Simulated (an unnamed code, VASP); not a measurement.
# Pt: VASP beside the unnamed code

Contents of POSCAR:

```
Pt
1.0
    2.7294839214      0.0000000000      0.0000000000
   -1.3647419607      2.3638024151      0.0000000000
    0.0000000000      0.0000000000      9.8102718389
Pt
4
Direct
    0.3333333333      0.6666666667      0.3809354293
    0.6666666667      0.3333333333      0.8809354293
    0.6666666667      0.3333333333      0.6190645707
    0.3333333333      0.6666666667      0.1190645707
```

File INCAR.step1:

```
PREC = Accurate
ENCUT = 600
ISMEAR = 0
SIGMA = 0.1
LREAL = False
LASPH = True
NELM = 60
GGA = PE
ALGO = Normal
EDIFF = 1E-4
LWAVE = True
LCHARG = False
```

File INCAR.step2:

```
PREC = Accurate
ENCUT = 600
EDIFF = 1E-6
ISMEAR = 0
SIGMA = 0.1
LREAL = False
LASPH = True
NELM = 60
ALGO = Normal
ISIF = 3
LWAVE = False
LCHARG = False
METAGGA = R2SCAN
LMIXTAU = True
IBRION = 2
NSW = 90
EDIFFG = -0.04
ISTART = 1
```

File KPOINTS:

```
Automatic mesh
0
Gamma
  9 9 2
```

Input for the unnamed code:

```yaml
crystal:
  lattice:
    - [2.7294839214, 0.0, 0.0]
    - [-1.3647419607, 2.3638024151, 0.0]
    - [0.0, 0.0, 9.8102718389]
  atoms:
    - { symbol: Pt, position: [0.3333333333, 0.6666666667, 0.3809354293] }
    - { symbol: Pt, position: [0.6666666667, 0.3333333333, 0.8809354293] }
    - { symbol: Pt, position: [0.6666666667, 0.3333333333, 0.6190645707] }
    - { symbol: Pt, position: [0.3333333333, 0.6666666667, 0.1190645707] }
basis:
  ecutwfc: 500
kpoints:
  mp_grid: { grid: [9, 9, 2] }
hamiltonian:
  xc: r2scan
scf:
  occupations: { method: gaussian, width: 0.1 }
  lower_state_search: "off"
output:
  forces: true
  stress: true
  eigenvalues: true
relax:
  adjacent_minimum: "off"
  f_tol: 0.04
  max_steps: 70
  cell: { stress_tol: 0.4 }
```

Alike in both runs: task relaxation of cell and atoms; functional r2SCAN; k mesh 9 × 9 × 2; occupations gaussian, width 0.1 eV; no spin polarisation.

```csv
,VASP,unnamed code
version,VASP 6.6.1,unnamed code
potentials or method,"VASP PAW PBE potentials, release 64 (Pt)","scalar-relativistic, plane waves, PAW"
plane-wave cutoff (eV),600,500
valence electrons in the cell,40,72
```

VASP gave:

* gap on the k mesh at the Fermi level, each at its own relaxed structure (eV): none
* relaxed volume (Å³/atom): 15.90
* relaxed length of the cell vector where the two differ most in proportion (Å): 9.971

Question: Which values does the unnamed code return?

Answer: gap on the k mesh at the Fermi level, each at its own relaxed structure (eV): none; relaxed volume (Å³/atom): 15.86; relaxed length of the cell vector where the two differ most in proportion (Å): 9.956.

VASP's potentials were made for PBE, not for r2SCAN. A gap of «none» marks a metal or a gap that the smearing closes. VASP's potentials hold 40 valence electrons a cell and the unnamed code's 72, so a difference there can come from the potentials and not from the codes.

Spin-orbit coupling is off throughout. Noted on VASP's run: too few bands were computed for a metal, which may touch its energy and stress.

A second look at the settings:

There is a warning in the output of the VASP run above:

```
Your highest band is occupied at some k-points! Unless you are
performing a calculation for an insulator or semiconductor, without
unoccupied bands, you have included TOO FEW BANDS!! Please increase
the parameter NBANDS in file INCAR to ensure that the highest band
is unoccupied at all k-points. It is always recommended to include
a few unoccupied bands to accelerate the convergence of
molecular-dynamics runs (even for insulators or semiconductors),
since the presence of unoccupied bands improves wavefunction
prediction and helps to suppress 'band-crossings'.
```

With 24 bands the highest one wasn't always empty. A run without an empty band can't tell whether further states should be occupied, and if they should, its results are off.

The run was repeated with this line in the INCAR, all else as before:

```
NBANDS = 34
```

The warning no longer appears.

|  | first run | second run |
| --- | --- | --- |
| relaxed volume per atom (Å³) | 15.90 | 15.90 |
| relaxed length of the third cell vector (Å) | 9.971 | 9.971 |

Here the values hardly move, which could only be known by checking.

Both runs used VASP 6.6.1, the later one in a build with local bug fixes.
